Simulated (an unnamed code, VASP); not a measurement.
# InAs in two plane-wave programs

Wanted: the spread between two codes on one cell, functional and k mesh. The structure shown comes from an earlier run, which isn't shown and may have moved the atoms alone.

Method: plane waves, with VASP 6.6.1 beside it; PBEsol, in the unnamed code.

## 1. The starting structure

The structure is cubic, space group F-43m (No. 216). The conventional cell has a = 8.668 Å, b = 8.668 Å, c = 8.668 Å, α = 90.00°, β = 90.00°, γ = 90.00°. In has 4 As at 3.75 Å nearest. As has 4 In at 3.75 Å nearest. Farther neighbours are not listed.

## 2. The unnamed code: elastic constants, PBEsol, pair 1

The unnamed code runs on its default PAW (the set named soft_2) files.

Elastic constants are differences of stresses under small strains, so they test the stress and the mesh.

input.yaml reads:

```yaml
crystal:
  lattice:
    - [0.0, 4.3340886176, 4.3340886176]
    - [4.3340886176, 0.0, 4.3340886176]
    - [4.3340886176, 4.3340886176, 0.0]
  atoms:
    - { symbol: In, position: [0.0, 0.0, 0.0] }
    - { symbol: As, position: [0.25, 0.25, 0.25] }
kpoints:
  mp_grid: { grid: [1, 1, 1] }
hamiltonian:
  xc: pbesol
scf:
  occupations: { method: gaussian, width: 0.1 }
output:
  forces: true
  stress: true
  eigenvalues: true
elastic:
  mode: relaxed_ion
  stencil: two_point
```

The run is started by

```
$ dft run input.yaml --threads 4 --pin off --max-ram 8192MiB --backend cpu --events-out ev --progress --plain --runs-dir out
```

Numbers of over 12 decimals in the logs are rounded to 6 here.

What it wrote:

```text
Engine: dft, aarch64-unknown-linux-gnu
Pseudopotentials: kind: paw
Pseudopotential: In, paw, valence charge 13, recommended cutoff 420 eV (normal), In.paw
Pseudopotential: As, paw, valence charge 15, recommended cutoff 420 eV (normal), As.paw
Functional definition: PBEsol
  exchange = pbesol_x
  correlation = pbesol_c
Crystal: 2 atoms, lattice volume = 162.826 Å³
Basis set: ecut = 420 eV, 3143 PW (Γ), exchange–correlation on 90×90×90 points (8 copies of the dense FFT grid, shifted against one another)
Bands: 18, of which v1, the nominal top of the filled ones, is band 14 counted from 1 (13 counted from 0)
Symmetry: 24 space group operations
Space group: F-43m (ITA 216), of the structure as read, at distance tolerance 5.5e-5 Å
k-points: 1
Non-local potential: In, projectors of the file, l = 0: 2, l = 1: 2, l = 2: 2, l = 3: 2
Non-local potential: As, projectors of the file, l = 0: 2, l = 1: 2, l = 2: 3, l = 3: 1
PAW form: soft (Blöchl's): semilocal exchange-correlation on the pseudo side does not see the compensation charge
PAW frozen core: In, regenerated for the run's functional, and the local potential with it (the file was generated under x = pbe(κ = 0.804, μ = 0.219515), c = pbe(β = 0.066725))
PAW frozen core: As, regenerated for the run's functional, and the local potential with it (the file was generated under x = pbe(κ = 0.804, μ = 0.219515), c = pbe(β = 0.066725))
PAW one-centre angular grid: In, 590 points (default); XC on 64 Gauss nodes
PAW one-centre angular grid: As, 590 points (default); XC on 64 Gauss nodes
Initial density: superposition of atomic densities (neutral atoms: chi_scale 0, normalization atom), corrected by the library's trained network
Initial wavefunctions: pseudopotential atomic-orbital guess
Functional: x = pbesol(κ = 0.804, μ = 0.123457), c = pbesol(β = 0.046)
SCF iter   1: F=—  HF=-10333.122206 eV  |F-HF|=—  |Δ(HF+E_count)|=         —  Δρ=1.02e-2  dr2=5.76e-1  ethr=1.77e-3  ⟨swp⟩=6.0  Hψ=77  notcnv=0
preconditioner: auto → LDOS  [insulator: Δε(μ)=2.719 eV  Ē_g=11.088 eV  σ=0.100 eV  W_gap=0.67  n_scr=14 (ndim 8)  ℏωp=12.3 eV  f_vac=0.377  D(μ)=30.85/eV (n_scr^D=536)  ε∞_Penn≈2.2  β→1.0]
SCF iter   2: F=—  HF=-10333.022322 eV  |F-HF|=—  |Δ(HF+E_count)|=   9.99e-2  Δρ=7.55e-3  dr2=3.19e-1  ethr=1.77e-3  ⟨swp⟩=2.0  Hψ=29  notcnv=0
SCF iter   3: F=—  HF=-10332.992187 eV  |F-HF|=—  |Δ(HF+E_count)|=   3.01e-2  Δρ=5.71e-3  dr2=1.79e-1  ethr=1.14e-3  ⟨swp⟩=2.0  Hψ=21  notcnv=0
SCF iter   4: F=—  HF=-10332.952743 eV  |F-HF|=—  |Δ(HF+E_count)|=   3.94e-2  Δρ=3.79e-3  dr2=5.95e-2  ethr=6.39e-4  ⟨swp⟩=2.0  Hψ=36  notcnv=0
SCF iter   5: F=—  HF=-10332.958359 eV  |F-HF|=—  |Δ(HF+E_count)|=   5.62e-3  Δρ=1.90e-3  dr2=1.56e-2  ethr=2.12e-4  ⟨swp⟩=3.0  Hψ=44  notcnv=0
SCF iter   6: F=—  HF=-10332.958832 eV  |F-HF|=—  |Δ(HF+E_count)|=   4.73e-4  Δρ=1.41e-3  dr2=2.82e-3  ethr=5.58e-5  ⟨swp⟩=2.0  Hψ=28  notcnv=0
SCF iter   7: F=—  HF=-10332.958274 eV  |F-HF|=—  |Δ(HF+E_count)|=   5.58e-4  Δρ=2.29e-4  dr2=1.80e-4  ethr=1.01e-5  ⟨swp⟩=3.0  Hψ=40  notcnv=0
SCF iter   8: F=—  HF=-10332.958395 eV  |F-HF|=—  |Δ(HF+E_count)|=   1.21e-4  Δρ=4.27e-5  dr2=3.33e-6  ethr=6.43e-7  ⟨swp⟩=2.0  Hψ=33  notcnv=0
SCF iter   9: F=—  HF=-10332.958394 eV  |F-HF|=—  |Δ(HF+E_count)|=   1.87e-6  Δρ=7.56e-6  dr2=1.95e-7  ethr=1.19e-8  ⟨swp⟩=3.0  Hψ=33  notcnv=0
SCF iter  10: F=—  HF=-10332.958398 eV  |F-HF|=—  |Δ(HF+E_count)|=   4.15e-6  Δρ=2.00e-6  dr2=1.98e-8  ethr=6.96e-10  ⟨swp⟩=2.0  Hψ=33  notcnv=0
[...]
SCF 1 converged in 13 iterations: F = -10332.958398 eV  dr2 = 8.29e-14
  greatest PAW one-centre occupation: 0.999 electrons in one spin orbital (limit 2), on the As atom at site 1 (counted from 0), in its partial waves of l = 2
Crystal: 2 atoms, lattice volume = 162.500 Å³
Symmetry: 8 space group operations
Initial density: handed on by an earlier stage of this run
Initial wavefunctions: those handed on with the density
[...]
preconditioner: auto → LDOS  [insulator: Δε(μ)=2.185 eV  Ē_g=10.943 eV  σ=0.100 eV  W_gap=0.66  n_scr=14 (ndim 8)  ℏωp=12.4 eV  f_vac=0.431  D(μ)=30.85/eV (n_scr^D=536)  ε∞_Penn≈2.3  β→1.0]
[...]
SCF iter   8: F=-10335.130315 eV  HF=-10335.130315 eV  |F-HF|=3.64e-12  |Δ(HF+E_count)|=  3.64e-12  Δρ=3.62e-9  dr2=3.90e-14  ethr=1.00e-12  ⟨swp⟩=4.0  Hψ=60  notcnv=0
SCF 32 converged in 8 iterations: F = -10335.130315 eV  dr2 = 3.90e-14
relax step  14: F+E_penalty+E_count = -10335.13031484 eV  Δ(F+E_penalty+E_count) = -8.483e-7 eV  max|allowed force component| = 1.964e-5 eV/Å  Δτ_max = 0.0005 Å  (8 SCF iters, accepted)
iter 1 solved again at ethr=1.00e-12 eV; its pass at ethr=3.10e-3 eV (dr2=7.31e-11 eV) is discarded
SCF iter   1: F=—  HF=-10335.130314 eV  |F-HF|=—  |Δ(HF+E_count)|=         —  Δρ=1.67e-7  dr2=5.99e-11  ethr=1.00e-12  ⟨swp⟩=2.0  Hψ=89  notcnv=0
SCF iter   2: F=—  HF=-10335.130315 eV  |F-HF|=—  |Δ(HF+E_count)|=   5.11e-7  Δρ=9.63e-7  dr2=1.90e-9  ethr=2.14e-13 (applied; sched 1.00e-12)  ⟨swp⟩=3.0  Hψ=25  notcnv=0
SCF iter   3: F=—  HF=-10335.130315 eV  |F-HF|=—  |Δ(HF+E_count)|=  1.31e-10  Δρ=1.29e-7  dr2=3.54e-11  ethr=1.00e-12  ⟨swp⟩=1.0  Hψ=18  notcnv=0
SCF iter   4: F=—  HF=-10335.130315 eV  |F-HF|=—  |Δ(HF+E_count)|=  3.64e-12  Δρ=6.82e-8  dr2=9.94e-12  ethr=1.26e-13 (applied; sched 1.00e-12)  ⟨swp⟩=1.0  Hψ=18  notcnv=0
SCF iter   5: F=—  HF=-10335.130315 eV  |F-HF|=—  |Δ(HF+E_count)|=  1.82e-12  Δρ=4.08e-8  dr2=3.60e-12  ethr=3.55e-14 (applied; sched 1.00e-12)  ⟨swp⟩=1.0  Hψ=18  notcnv=0
SCF iter   6: F=—  HF=-10335.130315 eV  |F-HF|=—  |Δ(HF+E_count)|=  5.46e-12  Δρ=2.73e-8  dr2=1.63e-12  ethr=1.29e-14 (applied; sched 1.00e-12)  ⟨swp⟩=1.0  Hψ=18  notcnv=0
SCF iter   7: F=—  HF=-10335.130315 eV  |F-HF|=—  |Δ(HF+E_count)|=    0.00e0  Δρ=1.78e-8  dr2=6.92e-13  ethr=5.81e-15 (applied; sched 1.00e-12)  ⟨swp⟩=1.0  Hψ=18  notcnv=0
SCF iter   8: F=-10335.130315 eV  HF=-10335.130315 eV  |F-HF|=7.28e-12  |Δ(HF+E_count)|=  3.64e-12  Δρ=1.67e-9  dr2=8.25e-15  ethr=1.00e-12  ⟨swp⟩=3.0  Hψ=58  notcnv=0
SCF 33 converged in 8 iterations: F = -10335.130315 eV  dr2 = 8.25e-15
2 of the elastic batch's strained cells closed on another state than the unstrained crystal's, so that the constants are between two states. The farthest is the member of strain η4, δ = +2.0e-3: the two states' filled orbitals part by 1.000, averaged over the k-points, and by 1.000 at one (0: one state; 1: an orbital that one fills and the other leaves empty or, under typed occupations or an excitation over a fill by count, two orbitals of unlike fill that trade places); up to 0.900 and 0.900 are taken as one state's
WARN: C44 and the rest of its column (C14 to C64, from strain 23), every constant that the crystal's symmetry builds from them, which can be the whole tensor where fewer than six strains are applied, and every modulus and the stability verdict built on them may be wrong in sign or size. Seen: in the pair of strain-23 cells at ±0.0020; in the cell at −0.0020 the ions' relaxation parts from the harmonic prediction from its forces and displacements by 37159 %; the limit at this strain's size is 2.00 %. Do: rerun the whole batch at denser k-point meshes (`kpoints.mp_grid`) until the constants change by less than you need. [rest of the remark cut]
SCF converged after 13 iterations
Free energy (F): -10332.958398 eV
Harris-Foulkes:  -10332.958398 eV  (|F-HF|=1.82e-12)
Internal energy: -10332.804135 eV  (E = F + TS)
E sigma→0 (E₀):  -10332.881267 eV
Entropy (-TS):   -0.154262 eV (-77.131 meV/atom)
Fermi energy:    0.112739 eV
--- Per-component energies (eV) ---
  E_band       = -515.967919
  E_kinetic    = 339.759569
  E_local      = -4586.100659  (includes V_loc(G=0)·N_el)
  E_nonlocal   = -302.035875
  E_hartree    = 2133.108124
  E_xc         = -288.271360
  E_vxc        = -173.126444  (∫ρ·V_xc dr)
  E_paw        = -5870.258025  (= ΣΔE_a)
  E_vpaw       = -60.680792  (= ΣTr[D̂ρ^β])
  E_aug_tail   = 0.000033  (compensation charges beyond the density's cutoff)
  E_ewald      = -1760.208274
  E_core_change = 1.202331  (= ΣΔE_core)
  E_smearing   = -0.154262  (= −TS)
  E_closure    = 0.000000  (closes the sum)
  Σ components = -10332.958398   (vs F -10332.958398, Δ=0.00e0)
--- Forces (eV/Å), atoms counted from 1 ---
  atom   1  In    -0.00000000    -0.00000000     0.00000000
  atom   2  As    -0.00000000    -0.00000000     0.00000000
  max |Σ_I F_I| component: 1.04e-27 eV/Å
--- Stress (GPa, compression-positive) ---
        0.009625       0.000000      -0.000000
        0.000000       0.009625       0.000000
       -0.000000       0.000000       0.009625
  P = ⅓ Tr σ = 0.0096 GPa (0.096 kbar)
--- Band table (eV) ---
  k-point 0: bands = [... 10 lower, -8.7387, -4.0700, 0.0823, 0.0823, 0.0823, 2.2685, 2.2685, 2.2685]
--- Elastic constants: 2 strain directions × 2 members + reference (group order 24) ---
  dense FFT box of the reference and of every strained cell: 45×45×45
  strains applied: 11, 23; error gains: componentwise 1.00 (the most a stress slope's error grows in a printed constant), spectral 1.73 (1 for all six strains in a standard setting)
  C = ∂σ_k/∂η_j (tension-positive GPa; Voigt order 11 22 33 23 13 12):
        -2.483      9.383      9.383     -0.000     -0.000     -0.000
         9.383     -2.483      9.383     -0.000     -0.000      0.000
         9.383      9.383     -2.483     -0.000      0.000     -0.000
         0.000      0.000     -0.000  -1453.410     -0.000      0.000
        -0.000      0.000      0.000      0.000  -1453.410     -0.000
        -0.000      0.000     -0.000      0.000     -0.000  -1453.410
  reference stress σ⁰ (GPa):     -0.010     -0.010     -0.010     -0.000      0.000     -0.000
  C* (energy form; C + prestress term) asymmetry max|C*_kj − C*_jk| = 1.776e-15 GPa — a small one proves nothing (zero by symmetry where the batch's group is 432, −43m or m−3m); a large one is finite-difference/SCF noise where every solve meets its electron count
  moduli (Voigt/Reuss/Hill, GPa): K = 5.43/5.43/5.43   G = -874.42/-14.74/-444.58   E = 50.70   ν = -1.057
  mechanically stable: NO (min eigenvalue of sym C = -1453.41 GPa)
  harmonic check of the ions' relaxations: strain 23: 1 of 1 pair far from harmonic (see the warning)
  the stresses are not corrected for the forces that the relaxations left standing (`elastic.f_tol`)
  strain η (Voigt 11):  stress-route row diagonal C_11 = -2.48 GPa, energy-path curvature d²(F+E_count+ΔE)/dδ²/Ω₀ = -2.46 GPa
         δ    σ_11 (GPa)             F (eV)   n_scf  n_hpsi   n_pw
    -2.000e-3      -0.0046      -10332.9584004      14     480   3143   relax 0 steps, max|allowed force component| 7.57e-29 eV/Å
     2.000e-3      -0.0146      -10332.9584050      10     378   3143   relax 0 steps, max|allowed force component| 1.51e-28 eV/Å
  strain η (Voigt 23):  stress-route row diagonal C_44 = -1453.41 GPa, energy-path curvature d²(F+E_count+ΔE)/dδ²/Ω₀ = -1068570.14 GPa
         δ    σ_23 (GPa)             F (eV)   n_scf  n_hpsi   n_pw
    -2.000e-3       2.9068      -10335.1303148       8     279   3143   relax 14 steps, max|allowed force component| 1.96e-5 eV/Å
     2.000e-3      -2.9068      -10335.1303148       8     284   3143   relax 14 steps, max|allowed force component| 1.96e-5 eV/Å
```

Run time: 20 s. Hardware: 4 threads of Arm Neoverse V2, shared host; peak memory 0.38 GiB.

## Going back: too coarse a k mesh for elastic constants

The input and log of the run discussed here aren't shown above.

The elastic constants of VASP's elastic run of InAs at PBEsol with a volume of 81.41 Å³ an atom and ENCUT = 500 come from the Γ point alone. They are small differences of stresses, which magnify any error of sampling. Where there is no gap, a strain also moves states across the Fermi level, and with few k points each crossing weighs heavily, so the shear constants above all can be far off. VASP doesn't warn of that. The tensor has a negative eigenvalue, which would make the crystal mechanically unstable.

Below, "first run" is VASP's elastic run of InAs at PBEsol with a volume of 81.41 Å³ an atom and ENCUT = 500. The reruns have denser meshes. The cell needs mending first: a single point on a 10×10×10 mesh shows a stress of up to 3.9 GPa on it. It is relaxed there (ISIF = 3; 2 runs), which takes its volume from 81.41 to 28.23 Å³ an atom, and the series runs on that cell. The relaxation frees the cell's shape and the atoms too, within their symmetry. So the new constants are those of the relaxed structure (space group No. 216), which lies 2.048 eV an atom below the first run's on that mesh, and needn't be the material's lowest. Changes from the first run's INCAR to the rerun's:

```diff
+KPAR = 16
```

The rerun's KPOINTS:

```
Automatic mesh
0
Gamma
16 16 16
0 0 0
```

KPAR sets how the ranks divide the work, and VASP may round the number of bands up to suit it. The runs side by side:

| run | k mesh | volume (Å³/atom) | C11 (GPa) | C12 (GPa) | C44 (GPa) |
| --- | --- | --- | --- | --- | --- |
| first run | 1×1×1 | 81.41 | -2.5 | 9.3 | -1.0 |
| the same again | 1×1×1 | 81.41 | -2.5 | 9.3 | -1.0 |
| test | 10×10×10 | 28.23 | 78.2 | 44.4 | 35.0 |
| test | 12×12×12 | 28.23 | 78.4 | 44.3 | 35.3 |
| rerun | 16×16×16 | 28.23 | 78.5 | 44.2 | 35.5 |

The last three rows agree within 0.6 GPa, though the series still drifts, so more may remain. The first run was on 2 MPI ranks of Intel Xeon Platinum 8259CL at 2.50GHz (Skylake/Cascade Lake), shared host. The later ones used another build of VASP 6.6.1, on AMD EPYC (Zen 3, Zen 4 and Zen 5) in virtual machines on shared hosts.

C11 goes from -2.5 to 78.5 GPa, C12 goes from 9.3 to 44.2 GPa and C44 goes from -1.0 to 35.5 GPa. The rerun's tensor is that of a stable crystal, so the instability came from the set-up. The first constants, modes and cell are no properties of InAs. The unnamed code's run of that pair had the same setting and wasn't repeated, so the pair only shows how the two programs differ on such a set-up. The constants that this study has on 2×2×2 and 6×6×6 are from a coarser mesh than the series needed too, and shouldn't be taken as converged.

(Continued in part 2 of 3.)

[Lines on the potential files, build, host, timing and source positions are cut from VASP's logs without a mark.]

[Logs are printed without paths, hosts, clocks, repeated set-up lines and the standing remarks that a program may print on its own settings, such as how far it seeks lower states.]

[Hosts, paths, dates, database ids (printed as entryN), source tags and the programs' standing remarks are cut or masked in the printed files.]

[VASP runs that did not converge can be left out without a line of their own.]
